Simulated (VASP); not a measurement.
The system is MgO.

```
CELL_PARAMETERS angstrom
0.00000 2.09700 2.09700
2.09700 0.00000 2.09700
2.09700 2.09700 0.00000
ATOMIC_POSITIONS crystal
Mg 0.00000 0.00000 0.00000
O 0.50000 0.50000 0.50000
```

```yaml
Program: VASP 6.6.1
Task: relaxation of cell and atoms
Functional: LDA
Potentials_or_basis: VASP PAW LDA potentials, release 64 (Mg_sv, O)
Cutoff: 600 eV
k_mesh: 10 × 10 × 10
Occupations: gaussian, width 0.02 eV
Spin: no spin polarisation
```

At the start: pressure -3.8 GPa; volume 9.22 Å³/atom.

Problem. Where does the relaxation end?

Solution. Over 3 steps the energy falls by 2.5 meV/atom and the volume is 9.01 Å³/atom (-2.2 %); space group Fm-3m (No. 225, to 0.05 Å).

The path:
```
step  energy change (eV)  largest force (eV/Å)  pressure (GPa)  volume (Å³)
   1              0.0000                0.0000           -3.79        18.44
   2             -0.0042                0.0000            1.53        17.87
   3             -0.0050                0.0000           -0.02        18.03
```

Final structure:
```
Mg O
1.0
     0.00000    2.08116    2.08116
     2.08116    0.00000    2.08116
     2.08116    2.08116    0.00000
Mg O
1 1
Direct
  0.00000 0.00000 0.00000
  0.50000 0.50000 0.50000
```

Caveat: the cutoff is under 1.25 times the usual one of these potentials, so pressure, stress and relaxed cells hold a basis-set (Pulay) error.

Refining the calculation:

A setting needs another look in the VASP run above. ENCUT = 600 eV leaves little margin over the default cutoff (ENMAX) of the Mg_sv potential. An incomplete basis shows most in the stress, where it acts as a false pressure (Pulay stress), and so also in a relaxed cell. The usual choice for stresses is about 1.3 times the largest ENMAX.

The run was repeated with this line in the INCAR, all else as before:

```
ENCUT = 650
```

|  | first run | second run |
| --- | --- | --- |
| relaxed volume per atom (Å³) | 9.01 | 8.99 |

Here the values hardly move, which could only be known by checking.

Both runs used VASP 6.6.1, the later one in a build with local bug fixes that don't change this comparison. The second took 17 s on one core of an Intel Xeon 6975P-C, on a shared host.

The run was launched with:

```sh
cat potpaw_LDA.64/Mg_sv/POTCAR potpaw_LDA.64/O/POTCAR > POTCAR
mpirun -np 1 vasp_std > vasp.out
```
